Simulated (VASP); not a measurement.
# MgF2 (Pa-3) in VASP: single point with PBEsol

Aim: the single point of MgF2 with PBEsol.

All numbers are computed with VASP 6.6.1; they aren't measurements. Logs are shortened: lines on timing, memory, paths and dates and some standing lists are left out, and cuts for length are marked.

### 1 The cell of the first run

It takes space group Pa-3 (No. 205, cubic). The conventional cell has a = 4.955 Å, b = 4.955 Å, c = 4.955 Å, α = 90.00°, β = 90.00°, γ = 90.00°. Within 2.7 Å of Mg (site symmetry -3) lie 6 F at 2.02 Å. Within 2.8 Å of F (site symmetry 3) lie 3 Mg at 2.02 Å and 7 F at 2.63 to 2.74 Å.

### 2 Single point, PBEsol

INCAR

```
PREC = Accurate ; ENCUT = 600
EDIFF = 1E-6 ; ISMEAR = 0
SIGMA = 0.02 ; LREAL = False
LASPH = True ; NELM = 120
ALGO = Normal ; ISIF = 2
LWAVE = False ; LCHARG = False
GGA = PS ; NBANDS = 60
GGA_COMPAT = False
```

KPOINTS

```
Automatic mesh
0
Gamma
  6 6 6
```

POSCAR

```
MgF2
1.0
    4.9547965381      0.0000000000      0.0000000000
    0.0000000000      4.9547965381      0.0000000000
    0.0000000000      0.0000000000      4.9547965381
Mg F
4 8
Direct
    0.0000000000      0.5000000000      0.5000000000
    0.5000000000      0.5000000000      0.0000000000
    0.5000000000      0.0000000000      0.5000000000
    0.0000000000      0.0000000000      0.0000000000
    0.3400769856      0.1599230144      0.8400769856
    0.1599230144      0.8400769856      0.3400769856
    0.8400769856      0.3400769856      0.1599230144
    0.6599230144      0.6599230144      0.6599230144
    0.3400769856      0.3400769856      0.3400769856
    0.1599230144      0.6599230144      0.8400769856
    0.8400769856      0.1599230144      0.6599230144
    0.6599230144      0.8400769856      0.1599230144
```

Potentials or basis: VASP PAW PBE potentials, release 64 (Mg_sv, F).

Launch:

```
$ cat potpaw_PBE.64/Mg_sv/POTCAR potpaw_PBE.64/F/POTCAR > POTCAR
$ mpirun -np 1 vasp_std > vasp.out
```

OUTCAR:

```text
PREC = Accurate
   ENCUT = 600
   EDIFF = 1E-6
   ISMEAR = 0
   LREAL = False
   LASPH = True
   NELM = 120
   ISIF = 2
   GGA = PS

 ion  position               nearest neighbor table
   1  0.000  0.500  0.500-   6 2.02   7 2.02   8 2.02   9 2.02  10 2.02  11 2.02
   2  0.500  0.500  0.000-   5 2.02   7 2.02   8 2.02   9 2.02  10 2.02  12 2.02
   3  0.500  0.000  0.500-   5 2.02   6 2.02   8 2.02   9 2.02  11 2.02  12 2.02
   4  0.000  0.000  0.000-   5 2.02   6 2.02   7 2.02  10 2.02  11 2.02  12 2.02
   5  0.340  0.160  0.840-   2 2.02   3 2.02   4 2.02
   6  0.160  0.840  0.340-   1 2.02   3 2.02   4 2.02
   7  0.840  0.340  0.160-   1 2.02   2 2.02   4 2.02
   8  0.660  0.660  0.660-   1 2.02   2 2.02   3 2.02
   9  0.340  0.340  0.340-   1 2.02   2 2.02   3 2.02
  10  0.160  0.660  0.840-   1 2.02   2 2.02   4 2.02
  11  0.840  0.160  0.660-   1 2.02   3 2.02   4 2.02
  12  0.660  0.840  0.160-   2 2.02   3 2.02   4 2.02

  LATTYP: Found a simple cubic cell.
 ALAT       =     4.9547965381

  Lattice vectors:

 A1 = (   4.9547965381,   0.0000000000,   0.0000000000)
 A2 = (   0.0000000000,   4.9547965381,   0.0000000000)
 A3 = (   0.0000000000,   0.0000000000,   4.9547965381)

Analysis of symmetry for initial positions (statically):
=====================================================================
 Subroutine PRICEL returns:
 Original cell was already a primitive cell.

 Routine SETGRP: Setting up the symmetry group for a
 simple cubic supercell.

 Subroutine GETGRP returns: Found 24 space group operations
 (whereof  6 operations were pure point group operations)
 out of a pool of 48 trial point group operations.

The static configuration has the point symmetry S_6 .
 The point group associated with its full space group is T_h .

Analysis of symmetry for dynamics (positions and initial velocities):
=====================================================================
 Subroutine PRICEL returns:
 Original cell was already a primitive cell.

 Routine SETGRP: Setting up the symmetry group for a
 simple cubic supercell.

 Subroutine GETGRP returns: Found 24 space group operations
 (whereof  6 operations were pure point group operations)
 out of a pool of 48 trial point group operations.

The dynamic configuration has the point symmetry S_6 .
 The point group associated with its full space group is T_h .

 Subroutine INISYM returns: Found 24 space group operations
 (whereof  6 operations are pure point group operations),
 and found     1 'primitive' translations

----------------------------------------------------------------------------------------

                                     Primitive cell

  volume of cell :     121.6403

  direct lattice vectors                    reciprocal lattice vectors
     4.954796538  0.000000000  0.000000000     0.201824634  0.000000000  0.000000000
     0.000000000  4.954796538  0.000000000     0.000000000  0.201824634  0.000000000
     0.000000000  0.000000000  4.954796538     0.000000000  0.000000000  0.201824634

  length of vectors
     4.954796538  4.954796538  4.954796538     0.201824634  0.201824634  0.201824634

  position of ions in fractional coordinates (direct lattice)
     0.000000000  0.500000000  0.500000000
     0.500000000  0.500000000  0.000000000
     0.500000000  0.000000000  0.500000000
     0.000000000  0.000000000  0.000000000
     0.340076986  0.159923014  0.840076986
     0.159923014  0.840076986  0.340076986
     0.840076986  0.340076986  0.159923014
     0.659923014  0.659923014  0.659923014
     0.340076986  0.340076986  0.340076986
     0.159923014  0.659923014  0.840076986
     0.840076986  0.159923014  0.659923014
     0.659923014  0.840076986  0.159923014

  ion indices of the primitive-cell ions
   primitive index   ion index
                 1           1
                 2           2
                 3           3
                 4           4
                 5           5
                 6           6
                 7           7
                 8           8
                 9           9
                10          10
                11          11
                12          12

----------------------------------------------------------------------------------------

 KPOINTS: Automatic mesh

Automatic generation of k-mesh.
 Grid dimensions read from file:
 generate k-points for:    6    6    6

 Generating k-lattice:

  Cartesian coordinates                     Fractional coordinates (reciprocal lattice)
     0.033637439  0.000000000  0.000000000     0.166666667  0.000000000  0.000000000
     0.000000000  0.033637439  0.000000000     0.000000000  0.166666667  0.000000000
     0.000000000  0.000000000  0.033637439     0.000000000  0.000000000  0.166666667

  Length of vectors
     0.033637439  0.033637439  0.033637439

  Shift w.r.t. Gamma in fractional coordinates (k-lattice)
     0.000000000  0.000000000  0.000000000

 Subroutine IBZKPT returns following result:
 ===========================================

 Found     24 irreducible k-points:

 Following reciprocal coordinates:
            Coordinates               Weight
  0.000000  0.000000  0.000000      1.000000
  0.166667  0.000000  0.000000      6.000000
  0.333333  0.000000  0.000000      6.000000
  0.500000  0.000000  0.000000      3.000000
  0.166667  0.166667  0.000000     12.000000
  0.333333  0.166667  0.000000     12.000000
[... 16 lines left out ...]
  0.500000  0.500000  0.333333      6.000000
  0.500000  0.500000  0.500000      1.000000
   k-points           NKPTS =     24   k-points in BZ     NKDIM =     24   number of bands    NBANDS=     60
   number of dos      NEDOS =    301   number of ions     NIONS =     12
   total plane-waves  NPLWV =  64000
   dimension x,y,z NGX =    40 NGY =   40 NGZ =   40
   dimension x,y,z NGXF=    80 NGYF=   80 NGZF=   80
   ions per type =               4   8
   NGX,Y,Z   is equivalent  to a cutoff of  13.42, 13.42, 13.42 a.u.
   NGXF,Y,Z  is equivalent  to a cutoff of  26.84, 26.84, 26.84 a.u.
 SYSTEM =  unknown system
   PREC   = accura    normal or accurate (medium, high low for compatibility)
   ISTART =      0    job   : 0-new  1-cont  2-samecut
   ICHARG =      2    charge: 1-file 2-atom 10-const
   ISPIN  =      1    spin polarized calculation?
   LNONCOLLINEAR =      F non collinear calculations
   LSORBIT =      F    spin-orbit coupling
   LASPH  =      T    aspherical Exc in radial PAW
   ENCUT  =  600.0 eV  44.10 Ry    6.64 a.u.   9.90  9.90  9.90*2*pi/ulx,y,z
   NELM   =    120;   NELMIN=  2; NELMDL= -5     # of ELM steps
   EDIFF  = 0.1E-05   stopping-criterion for ELM
   LREAL  =      F    real-space projection
   EDIFFG = 0.1E-04   stopping-criterion for IOM
   NSW    =      0    number of steps for IOM
   IBRION =     -1    ionic relax: 0-MD 1-quasi-New 2-CG
   NFREE  =      0    steps in history (QN), initial steepest desc. (CG)
   ISIF   =      2    stress and relaxation
   ISYM   =      2    0-nonsym 1-usesym 2-fastsym
   POTIM  = 0.5000    time-step for ionic-motion
   TEBEG  =    0.0;   TEEND  =   0.0 temperature during run
   PSTRESS=    0.0 pullay stress
   NELECT =      96.0000    total number of electrons
   NUPDOWN=      -1.0000    fix difference up-down
   EMIN   =  10.00;   EMAX   =-10.00  energy-range for DOS
   EFERMI =   0.00;   METHOD = LEGACY
   ISMEAR =     0;   SIGMA  =   0.02  broadening in eV -4-tet -1-fermi 0-gaus
   EFERMI_NEDOS =   21; number of points for ismear=-14 and -15
   IALGO  =     38    algorithm
   IMIX   =      4    mixing-type and parameters
     AMIX     =   0.40;   BMIX     =  1.00
     AMIX_MAG =   1.60;   BMIX_MAG =  1.00
  volume/ion in A,a.u.               =      10.14        68.41
  Fermi-wavevector in a.u.,A,eV,Ry     =   1.512886  2.858939 31.141324  2.288823
  Thomas-Fermi vector in A             =   2.622750
   LORBIT       =      0    0 simple, 1 ext, 2 COOP (PROOUT), +10 PAW based schemes
   GGA     = PS    functional components
   LHFCALC =     F    Hartree Fock is set to
   AEXX    =    0.0000 exact exchange contribution
   IVDW    =     0    specifies the selected vdW correction
   LEPSILON=     F    determine dielectric tensor
   LRPA    =     F    only Hartree local field effects (RPA)
 non-spin polarized calculation
 Gauss-broadening in eV      SIGMA  =   0.02
  energy-cutoff  :      600.00
  volume of cell :      121.64
 maximum number of plane-waves:      4092
   NGX = 19   NGY = 19   NGZ = 19

 number of electron      95.9999797 magnetization

 Free energy of the ion-electron system (eV)
  ---------------------------------------------------
  ext. energy  EPLUGINS =         0.00000000
  ---------------------------------------------------
  free energy    TOTEN  =       -64.48075323 eV

  energy without entropy =      -64.48075323  energy(sigma->0) =      -64.48075323

 E-fermi :  -0.6131     XC(G=0): -10.6544

 val. band max:       -0.7608538740   @ k =   0.0000   0.0000   0.0000
 cond. band min:       6.0446296937   @ k =   0.0000   0.0000   0.0000
 fundamental gap:      6.8054835676
 Fermi energy:        -0.6131023270

 k-point     1 :       0.0000    0.0000    0.0000
  band No.  band energies     occupation
      1     -71.4146      2.00000
      2     -71.4133      2.00000
      3     -71.4133      2.00000
      4     -71.4133      2.00000
      5     -38.4106      2.00000
      6     -38.4075      2.00000
[... 52 lines left out ...]
     59      14.2831      0.00000
     60      14.2831      0.00000

 k-point     2 :       0.1667    0.0000    0.0000
  band No.  band energies     occupation
      1     -71.4147      2.00000
      2     -71.4135      2.00000
      3     -71.4135      2.00000
      4     -71.4135      2.00000
      5     -38.4104      2.00000
      6     -38.4076      2.00000
[... 1383 lines left out ...]
      4     -71.4138      2.00000
      5     -38.4094      2.00000
      6     -38.4094      2.00000
[... 52 lines left out ...]
     59      14.8923      0.00000
     60      14.8923      0.00000

------------------------ aborting loop because EDIFF is reached ----------------------------------------

  FORCE on cell =-STRESS in cart. coord.  units (eV):
  Direction    XX          YY          ZZ          XY          YZ          ZX
  --------------------------------------------------------------------------------------
  -------------------------------------------------------------------------------------
  Total       -0.3429457     -0.3429457     -0.3429457     -0.0000000      0.0000000      0.0000000
  in kB       -4.5170874     -4.5170874     -4.5170874     -0.0000000      0.0000000      0.0000000
  external PRESSURE =      -4.5170874 kB  Pullay stress =       0.0000000 kB

 VOLUME and BASIS-vectors are now :
 -----------------------------------------------------------------------------
  energy-cutoff  :      600.00
  volume of cell :      121.64
      direct lattice vectors                 reciprocal lattice vectors
     4.954796538  0.000000000  0.000000000     0.201824634  0.000000000  0.000000000
     0.000000000  4.954796538  0.000000000     0.000000000  0.201824634  0.000000000
     0.000000000  0.000000000  4.954796538     0.000000000  0.000000000  0.201824634

 POSITION                                       TOTAL-FORCE (eV/Angst)
 -----------------------------------------------------------------------------------
      0.00000      2.47740      2.47740         0.000000     -0.000000      0.000000
      2.47740      2.47740      0.00000         0.000000     -0.000000      0.000000
      2.47740      0.00000      2.47740         0.000000     -0.000000      0.000000
      0.00000      0.00000      0.00000         0.000000     -0.000000      0.000000
      1.68501      0.79239      4.16241         0.000929     -0.000929      0.000929
      0.79239      4.16241      1.68501        -0.000929      0.000929      0.000929
      4.16241      1.68501      0.79239         0.000929      0.000929     -0.000929
      3.26978      3.26978      3.26978        -0.000929     -0.000929     -0.000929
      1.68501      1.68501      1.68501         0.000929      0.000929      0.000929
      0.79239      3.26978      4.16241        -0.000929     -0.000929      0.000929
      4.16241      0.79239      3.26978         0.000929     -0.000929     -0.000929
      3.26978      4.16241      0.79239        -0.000929      0.000929     -0.000929
 -----------------------------------------------------------------------------------
    total drift:                               -0.000000      0.000000     -0.000000

  FREE ENERGIE OF THE ION-ELECTRON SYSTEM (eV)
  ---------------------------------------------------
  free  energy   TOTEN  =       -64.4807532307 eV

  energy  without entropy=      -64.4807532307  energy(sigma->0) =      -64.48075323
```

Run time: 1.9 min. Hardware: 1 thread of Intel Xeon Platinum 8559C (Emerald Rapids), shared host; peak memory 0.31 GiB.

Results:

```yaml
Free_energy: -64.4808 eV
Pressure: -0.5 GPa
Band_gap_on_the_k_mesh: 6.81 eV
```

Caveat: the cutoff is under 1.25 times the usual one of these potentials, so pressure, stress and relaxed cells hold a basis-set (Pulay) error; the PAW data sets were made with another functional, which shifts forces and pressure a little.

Follow-up:

There is a fault in the input of the VASP run above. ENCUT = 600 eV leaves little margin over the default cutoff (ENMAX) of the Mg_sv potential. An incomplete basis shows most in the stress, where it acts as a false pressure (Pulay stress), and so also in a relaxed cell. The usual choice for stresses is about 1.3 times the largest ENMAX.

So the calculation was run again with this line in the INCAR, and nothing else changed:

```
ENCUT = 650
```

|  | first run | second run |
| --- | --- | --- |
| pressure (GPa) | -0.45 | -0.74 |
| gap on the k mesh (eV) | 6.81 | 6.80 |
| largest force on an atom (eV/Å) | 0.002 | 0.002 |

With the change the pressure falls by 0.29 GPa. As far as this setting goes, the second run's values are the better ones. The other settings and the input cell are as before, and weren't tested.

Both runs used VASP 6.6.1, the later one in a build with local bug fixes that don't change this comparison. The second took 127 s on one core of an Intel Xeon 6975P-C, on a shared host.
